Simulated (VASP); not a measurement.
# CrSBr: input slips in a band-gap run and what they do, part 2 of 2

Some runs for the gap of CrSBr get a fault in the input on purpose. Which of them show, and how? The starting structure is a computed structure from the Materials Project. Cell and atoms stay as given unless a step says otherwise.

VASP 6.6.1.

Results so far: reference 0.359 eV.

**4. Bands with one electron missing**

Level of this step: LDA, spin-polarised from an antiferromagnetic start; plane waves and PAW (Br, Cr_pv, S) (VASP).

A slip made on purpose: one electron missing. Against step 2 the input has NELECT = 49 (also changed: NELM).

Input file INCAR:

```
SYSTEM = CrSBr
PREC = Accurate
ENCUT = 350
EDIFF = 1E-06
NELM = 60
ISMEAR = 0
SIGMA = 0.03
LREAL = .FALSE.
ALGO = Normal
GGA = CA
NBANDS = 44
ISPIN = 2
MAGMOM = 0 0 3 -3 0 0
LMAXMIX = 4
LORBIT = 11
LWAVE = .FALSE.
LCHARG = .FALSE.
KPAR = 4
NELECT = 49
```

Input file POSCAR:

```
CrSBr
1.0
    3.5404561400      0.0000000000      0.0000000000
    0.0000000000      4.7554718500      0.0000000000
    0.0000000000      0.0000000000      8.3940423500
Br Cr S
2 2 2
Direct
    0.5000000000      0.5000000000      0.3340421400
    0.0000000000      0.0000000000      0.6659578600
    0.0000000000      0.5000000000      0.1212566000
    0.5000000000      0.0000000000      0.8787434000
    0.0000000000      0.0000000000      0.0704985700
    0.5000000000      0.5000000000      0.9295014300
```

Input file KPOINTS:

```
Automatic mesh
0
Gamma
6 6 4
0 0 0
```

Input file KPOINTS_OPT:

```
Line mode
8
Line-mode
Reciprocal
  0.00000000   0.00000000   0.00000000 GAMMA
  0.50000000   0.00000000   0.00000000 X

  0.50000000   0.00000000   0.00000000 X
  0.50000000   0.50000000   0.00000000 S

  0.50000000   0.50000000   0.00000000 S
  0.00000000   0.50000000   0.00000000 Y

  0.00000000   0.50000000   0.00000000 Y
  0.00000000   0.00000000   0.00000000 GAMMA

  0.00000000   0.00000000   0.00000000 GAMMA
  0.00000000   0.00000000   0.50000000 Z

  0.00000000   0.00000000   0.50000000 Z
  0.50000000   0.00000000   0.50000000 U

  0.50000000   0.00000000   0.50000000 U
  0.50000000   0.50000000   0.50000000 R

  0.50000000   0.50000000   0.50000000 R
  0.00000000   0.50000000   0.50000000 T

  0.00000000   0.50000000   0.50000000 T
  0.00000000   0.00000000   0.50000000 Z

  0.00000000   0.50000000   0.00000000 Y
  0.00000000   0.50000000   0.50000000 T

  0.50000000   0.00000000   0.50000000 U
  0.50000000   0.00000000   0.00000000 X

  0.50000000   0.50000000   0.00000000 S
  0.50000000   0.50000000   0.50000000 R
```

Potentials, in the order of the species: Br, Cr_pv and S (LDA family, release 64).

Run with:

```bash
$ mpirun -np 4 vasp_std
```

Output:

```text
[... set-up lines as in an earlier step ...]
 entering main loop
       N       E                     dE             d eps       ncg     rms          rms(c)
DAV:   1     0.354847316397E+03    0.35485E+03   -0.19149E+04  9248   0.760E+02
DAV:   2    -0.179729788565E+02   -0.37282E+03   -0.34878E+03  9264   0.247E+02
DAV:   3    -0.462813277168E+02   -0.28308E+02   -0.27768E+02 10124   0.735E+01
DAV:   4    -0.468106676286E+02   -0.52934E+00   -0.52743E+00 10040   0.103E+01
DAV:   5    -0.468296625712E+02   -0.18995E-01   -0.18933E-01 13416   0.168E+00BRMIX: very serious problems
 the old and the new charge density differ
 old charge density:    50.00000 new   49.00000
BRMIX: very serious problems
 the old and the new charge density differ
 old charge density:    50.00000 new   49.00000
BRMIX: very serious problems
 the old and the new charge density differ
 old charge density:    50.00000 new   49.00000
BRMIX: very serious problems
 the old and the new charge density differ
 old charge density:    50.00000 new   49.00000
    0.223E+01
[...]
1 F= -.40642940E+02 E0= -.40640825E+02  d E =-.422911E-02  mag=    -0.0000
 Start KPOINTS_OPT (optional k-point list driver)
k-point batch [1-48\96]
       N       E                     dE             ncg
DAV:   1    -0.933608056816E+04   -0.43336E+05     9256
DAV:   2    -0.264167709872E+05   -0.17081E+05     9532
DAV:   3    -0.276198005063E+05   -0.12030E+04    10356
DAV:   4    -0.276428066694E+05   -0.23006E+02    10124
DAV:   5    -0.276434406061E+05   -0.63394E+00    11388
DAV:   6    -0.276434526660E+05   -0.12060E-01     9700
DAV:   7    -0.276434529617E+05   -0.29570E-03     9832
DAV:   8    -0.276434529711E+05   -0.93072E-05     8740
DAV:   9    -0.276434529716E+05   -0.56241E-06     6880
k-point batch [49-96\96]
       N       E                     dE             ncg
DAV:   1    -0.965634874024E+04   -0.60362E+05     9352
DAV:   2    -0.265723907901E+05   -0.16916E+05     9508
DAV:   3    -0.277724225129E+05   -0.12000E+04    10428
DAV:   4    -0.277954669145E+05   -0.23044E+02    10028
DAV:   5    -0.277961088013E+05   -0.64189E+00    11484
DAV:   6    -0.277961208425E+05   -0.12041E-01     9712
DAV:   7    -0.277961211200E+05   -0.27757E-03     9864
DAV:   8    -0.277961211284E+05   -0.83987E-05     8512
DAV:   9    -0.277961211290E+05   -0.55727E-06     6948
```

Elapsed: 3.6 min, on 4 MPI ranks of AMD EPYC 7R43, shared host; peak memory 1.9 GiB.

OUTCAR, selected parts (step 4):

```text
  Total      -16.3296334    -15.0041675    -15.3631277      0.0000000      0.0000000      0.0000000
  in kB     -185.1241282   -170.0977215   -174.1671448      0.0000000      0.0000000      0.0000000
  external PRESSURE =    -176.4629981 kB  Pullay stress =       0.0000000 kB

 POSITION                                       TOTAL-FORCE (eV/Angst)
 -----------------------------------------------------------------------------------
      1.77023      2.37774      2.80396         0.000000      0.000000     -0.888568
      0.00000      0.00000      5.59008         0.000000      0.000000      0.888568
      0.00000      2.37774      1.01783         0.000000      0.000000      0.442248
      1.77023      0.00000      7.37621         0.000000      0.000000     -0.442248
      0.00000      0.00000      0.59177         0.000000      0.000000     -0.550026
      1.77023      2.37774      7.80227         0.000000      0.000000      0.550026
 -----------------------------------------------------------------------------------
    total drift:                                0.000000      0.000000      0.000000

  FREE ENERGIE OF THE ION-ELECTRON SYSTEM (eV)
  ---------------------------------------------------
  free  energy   TOTEN  =       -40.6429395903 eV

  energy  without entropy=      -40.6387104843  energy(sigma->0) =      -40.64082504

 magnetization (x)
# of ion       s       p       d       tot
------------------------------------------
    1       -0.000  -0.052   0.004  -0.048
    2        0.000   0.052  -0.004   0.048
    3        0.019   0.016   2.485   2.520
    4       -0.019  -0.016  -2.485  -2.520
    5       -0.001   0.002   0.000   0.001
    6        0.001  -0.002   0.000  -0.001
--------------------------------------------------
tot          0.000   0.000   0.000   0.000

[... 2 parts as in an earlier step ...]

[... 1 further part left out ...]
[key lines of the parts left out:]
E-fermi :   2.0804
```

With one electron missing there is no gap to read, since by its occupations the run counts as a metal (its levels may still leave one).

**5. Bands with a cutoff far too low**

A slip made on purpose: a cutoff far too low. Against step 2 the input has ENCUT = 120 (also changed: NELM).

Changes to INCAR since step 4:

```diff
@@ -2,3 +2,3 @@
 PREC = Accurate
-ENCUT = 350
+ENCUT = 120
 EDIFF = 1E-06
@@ -18,2 +18 @@
 KPAR = 4
-NELECT = 49
```

POSCAR is that of step 4.

KPOINTS is that of step 4.

KPOINTS_OPT is that of step 4.

Run with:

```bash
$ mpirun -np 4 vasp_std
```

Output:

```text
[... set-up lines as in an earlier step ...]
 entering main loop
       N       E                     dE             d eps       ncg     rms          rms(c)
DAV:   1     0.159143573252E+03    0.15914E+03   -0.11797E+04 10416   0.320E+02
DAV:   2     0.154117930390E+02   -0.14373E+03   -0.13839E+03 10472   0.130E+02
DAV:   3     0.102736893316E+02   -0.51381E+01   -0.50897E+01 10208   0.226E+01
DAV:   4     0.102322149624E+02   -0.41474E-01   -0.41414E-01 10136   0.197E+00
[...]
DAV:  17     0.538369192122E+02    0.12190E-04   -0.25451E-05  9888   0.291E-02    0.265E-02
DAV:  18     0.538369223877E+02    0.31755E-05   -0.50225E-06  9576   0.115E-02    0.133E-02
DAV:  19     0.538369227870E+02    0.39928E-06   -0.12662E-06  6788   0.547E-03
   1 F= 0.53836923E+02 E0= 0.53837603E+02  d E =-.136109E-02  mag=     0.0000
 Start KPOINTS_OPT (optional k-point list driver)
k-point batch [1-48\96]
       N       E                     dE             ncg
DAV:   1    -0.203648434902E+05   -0.41034E+05    11364
DAV:   2    -0.267342475199E+05   -0.63694E+04    10280
DAV:   3    -0.269273131517E+05   -0.19307E+03    10368
DAV:   4    -0.269298070217E+05   -0.24939E+01    11716
DAV:   5    -0.269298340428E+05   -0.27021E-01     9808
DAV:   6    -0.269298347137E+05   -0.67084E-03    10592
DAV:   7    -0.269298347202E+05   -0.65556E-05     8240
DAV:   8    -0.269298347204E+05   -0.14978E-06     6968
k-point batch [49-96\96]
       N       E                     dE             ncg
DAV:   1    -0.203602483868E+05   -0.51731E+05    11276
DAV:   2    -0.268810178165E+05   -0.65208E+04    10300
DAV:   3    -0.270829399405E+05   -0.20192E+03    10468
DAV:   4    -0.270855665133E+05   -0.26266E+01    11924
DAV:   5    -0.270855916423E+05   -0.25129E-01     9928
DAV:   6    -0.270855924889E+05   -0.84660E-03    11128
DAV:   7    -0.270855924957E+05   -0.68019E-05     8340
DAV:   8    -0.270855924959E+05   -0.17733E-06     7088
```

Run time: 45 s. Hardware: 4 MPI ranks; peak memory 0.68 GiB.

From OUTCAR (step 5):

```text
  Total     -509.3363813   -508.0660367   -510.1660557      0.0000000      0.0000000      0.0000000
  in kB    -5774.1929346  -5759.7914213  -5783.5987034      0.0000000      0.0000000      0.0000000
  external PRESSURE =   -5772.5276864 kB  Pullay stress =       0.0000000 kB

 POSITION                                       TOTAL-FORCE (eV/Angst)
 -----------------------------------------------------------------------------------
      1.77023      2.37774      2.80396         0.000000      0.000000     -0.974420
      0.00000      0.00000      5.59008         0.000000      0.000000      0.974420
      0.00000      2.37774      1.01783         0.000000      0.000000      0.794986
      1.77023      0.00000      7.37621         0.000000      0.000000     -0.794986
      0.00000      0.00000      0.59177         0.000000      0.000000      0.427753
      1.77023      2.37774      7.80227         0.000000      0.000000     -0.427753
 -----------------------------------------------------------------------------------
    total drift:                                0.000000      0.000000      0.000000

  FREE ENERGIE OF THE ION-ELECTRON SYSTEM (eV)
  ---------------------------------------------------
  free  energy   TOTEN  =        53.8369227870 eV

  energy  without entropy=       53.8382838762  energy(sigma->0) =       53.83760333

 magnetization (x)
# of ion       s       p       d       tot
------------------------------------------
    1        0.000   0.037   0.005   0.041
    2       -0.000  -0.037  -0.005  -0.041
    3        0.043   0.010   2.808   2.860
    4       -0.043  -0.010  -2.808  -2.860
    5        0.002   0.019   0.000   0.021
    6       -0.002  -0.019   0.000  -0.021
--------------------------------------------------
tot          0.000   0.000   0.000   0.000

[... 1 part as in an earlier step ...]

[... 2 further parts left out ...]
[key lines of the parts left out:]
E-fermi :   2.5096
```

With a cutoff far too low there is no gap to read, since by its occupations the run counts as a metal (its levels may still leave one).

**6. Bands with a hybrid's name typed into the meta-GGA tag**

A slip made on purpose: a hybrid's name typed into the meta-GGA tag. Against step 2 the input has METAGGA = HSE06 and no GGA (also changed: NELM).

Changes to INCAR since step 5:

```diff
@@ -2,3 +2,3 @@
 PREC = Accurate
-ENCUT = 120
+ENCUT = 350
 EDIFF = 1E-06
@@ -9,3 +9,2 @@
 ALGO = Normal
-GGA = CA
 NBANDS = 44
@@ -18 +17,2 @@
 KPAR = 4
+METAGGA = HSE06
```

POSCAR is that of step 5.

KPOINTS is that of step 5.

KPOINTS_OPT is that of step 5.

Run with:

```bash
$ mpirun -np 4 vasp_std
```

Output:

```text
[banner, memory and clock lines left out]
running    4 mpi-ranks, on    1 nodes
[...]
|                                                                             |
|     EEEEEEE  RRRRRR   RRRRRR   OOOOOOO  RRRRRR      ###     ###     ###     |
|     E        R     R  R     R  O     O  R     R     ###     ###     ###     |
|     E        R     R  R     R  O     O  R     R     ###     ###     ###     |
|     EEEEE    RRRRRR   RRRRRR   O     O  RRRRRR       #       #       #      |
|     E        R   R    R   R    O     O  R   R                               |
|     E        R    R   R    R   O     O  R    R      ###     ###     ###     |
|     EEEEEEE  R     R  R     R  OOOOOOO  R     R     ###     ###     ###     |
|                                                                             |
|     Error: One of the selected functionals does not exist.                  |
|                                                                             |
|       ---->  I REFUSE TO CONTINUE WITH THIS SICK JOB ... BYE!!! <----       |
|                                                                             |

1
1
1
1
```

Run time: 5 s. Hardware: 4 MPI ranks.

VASP stopped with this message: “Error: One of the selected functionals does not exist”.

**7. Bands with spin polarisation switched off**

A slip made on purpose: spin polarisation switched off. Against step 2 the input has no ISPIN and no MAGMOM (also changed: NBANDS and LMAXMIX).

Input file INCAR:

```
SYSTEM = CrSBr
PREC = Accurate
ENCUT = 350
EDIFF = 1E-06
NELM = 100
ISMEAR = 0
SIGMA = 0.03
LREAL = .FALSE.
ALGO = Normal
GGA = CA
NBANDS = 41
LORBIT = 11
LWAVE = .FALSE.
LCHARG = .FALSE.
KPAR = 4
```

POSCAR is that of step 6.

KPOINTS is that of step 6.

KPOINTS_OPT is that of step 6.

Run with:

```bash
$ mpirun -np 4 vasp_std
```

Output:

```text
[... set-up lines as in an earlier step ...]
 entering main loop
       N       E                     dE             d eps       ncg     rms          rms(c)
DAV:   1     0.363972854624E+03    0.36397E+03   -0.20085E+04  4320   0.844E+02
DAV:   2    -0.118843371235E+02   -0.37586E+03   -0.35348E+03  4358   0.265E+02
DAV:   3    -0.412341072352E+02   -0.29350E+02   -0.28759E+02  4715   0.785E+01
DAV:   4    -0.418214249130E+02   -0.58732E+00   -0.58620E+00  4686   0.115E+01
[...]
DAV:  14    -0.362927808965E+02    0.13444E-04   -0.16976E-04  4814   0.642E-02    0.192E-02
DAV:  15    -0.362927789199E+02    0.19766E-05   -0.13449E-05  4616   0.168E-02    0.116E-02
DAV:  16    -0.362927791391E+02   -0.21919E-06   -0.38870E-06  3932   0.781E-03
   1 F= -.36292779E+02 E0= -.36287510E+02  d E =-.105376E-01
 Start KPOINTS_OPT (optional k-point list driver)
k-point batch [1-48\96]
       N       E                     dE             ncg
DAV:   1    -0.800687037181E+04   -0.42587E+05     4376
DAV:   2    -0.253275792439E+05   -0.17321E+05     4396
DAV:   3    -0.265744622663E+05   -0.12469E+04     4703
DAV:   4    -0.265993855945E+05   -0.24923E+02     4823
DAV:   5    -0.266001138744E+05   -0.72828E+00     4470
DAV:   6    -0.266001275759E+05   -0.13702E-01     4351
DAV:   7    -0.266001279513E+05   -0.37532E-03     4682
DAV:   8    -0.266001279633E+05   -0.12012E-04     4111
DAV:   9    -0.266001279639E+05   -0.61362E-06     3132
k-point batch [49-96\96]
       N       E                     dE             ncg
DAV:   1    -0.834636483779E+04   -0.60939E+05     4432
DAV:   2    -0.255009274777E+05   -0.17155E+05     4415
DAV:   3    -0.267212903841E+05   -0.12204E+04     4687
DAV:   4    -0.267453216730E+05   -0.24031E+02     4879
DAV:   5    -0.267460087567E+05   -0.68708E+00     4509
DAV:   6    -0.267460216948E+05   -0.12938E-01     4412
DAV:   7    -0.267460220469E+05   -0.35218E-03     4716
DAV:   8    -0.267460220582E+05   -0.11202E-04     4067
DAV:   9    -0.267460220587E+05   -0.55577E-06     3138
```

The job ended after 1.9 min (4 MPI ranks; peak memory 1.2 GiB).

OUTCAR, selected parts (step 7):

```text
  Total      -10.4662111     -9.3050573     -7.3430360      0.0000000      0.0000000      0.0000000
  in kB     -118.6522780   -105.4886276    -83.2457843      0.0000000      0.0000000      0.0000000
  external PRESSURE =    -102.4622300 kB  Pullay stress =       0.0000000 kB

 POSITION                                       TOTAL-FORCE (eV/Angst)
 -----------------------------------------------------------------------------------
      1.77023      2.37774      2.80396         0.000000      0.000000     -0.886183
      0.00000      0.00000      5.59008         0.000000      0.000000      0.886183
      0.00000      2.37774      1.01783         0.000000      0.000000     -0.450712
      1.77023      0.00000      7.37621         0.000000      0.000000      0.450712
      0.00000      0.00000      0.59177         0.000000      0.000000     -0.166575
      1.77023      2.37774      7.80227         0.000000      0.000000      0.166575
 -----------------------------------------------------------------------------------
    total drift:                                0.000000      0.000000      0.000000

  FREE ENERGIE OF THE ION-ELECTRON SYSTEM (eV)
  ---------------------------------------------------
  free  energy   TOTEN  =       -36.2927791391 eV

  energy  without entropy=      -36.2822415588  energy(sigma->0) =      -36.28751035

[... 1 part as in an earlier step ...]

[... 2 further parts left out ...]
[key lines of the parts left out:]
E-fermi :   3.2220
```

With spin polarisation switched off there is no gap to read, since by its occupations the run counts as a metal (its levels may still leave one).

**8. The runs compared**

| run | ended | gap (eV) | core minutes |
| --- | --- | --- | --- |
| reference | converged | 0.359 | 20.9 |
| no empty bands | converged | - | 4.4 |
| one electron missing | converged | none | 14.5 |
| a cutoff far too low | converged | none | 3.0 |
| a hybrid's name typed into the meta-GGA tag | stopped by VASP | - | 0.333 |
| spin polarisation switched off | converged | none | 7.67 |

Core minutes are wall time times ranks of the run shown, on a shared host.

**9. Summary of results**

| Item | Value |
| --- | --- |
| reference gap | 0.359 eV |
| gap with one electron missing | none to read from the occupations |
| gap with a cutoff far too low | none to read from the occupations |
| gap with spin polarisation switched off | none to read from the occupations |
| run with no empty bands | converged |
| run with a hybrid's name typed into the meta-GGA tag | stopped by VASP |

**Reading.** VASP stopped by itself in the run with a hybrid's name typed into the meta-GGA tag. The run without empty bands converged, and still can't show a gap. Finished, but with signs in the output that stand out against the reference: one electron missing, with no gap to read, since by its occupations the run counts as a metal (its levels may still leave one) (signs: a warning on the charge density, a stress of up to 18.5 GPa and forces of up to 0.89 eV/Å); a cutoff far too low, with no gap to read, since by its occupations the run counts as a metal (its levels may still leave one) (signs: a stress of up to 578.4 GPa and forces of up to 0.97 eV/Å); spin polarisation switched off, with no gap to read, since by its occupations the run counts as a metal (its levels may still leave one) (signs: no moments, where the reference has up to 2.76 μB, a stress of up to 11.9 GPa and forces of up to 0.89 eV/Å). Further runs on this material are not shown.

[Lines on the potential files, build, host, timing and source positions are cut from VASP's logs without a mark.]

[Logs are printed without paths, hosts, clocks, repeated set-up lines and the standing remarks that a program may print on its own settings, such as how far it seeks lower states.]

[Hosts, paths, dates, database ids (printed as entryN), source tags and the programs' standing remarks are cut or masked in the printed files.]
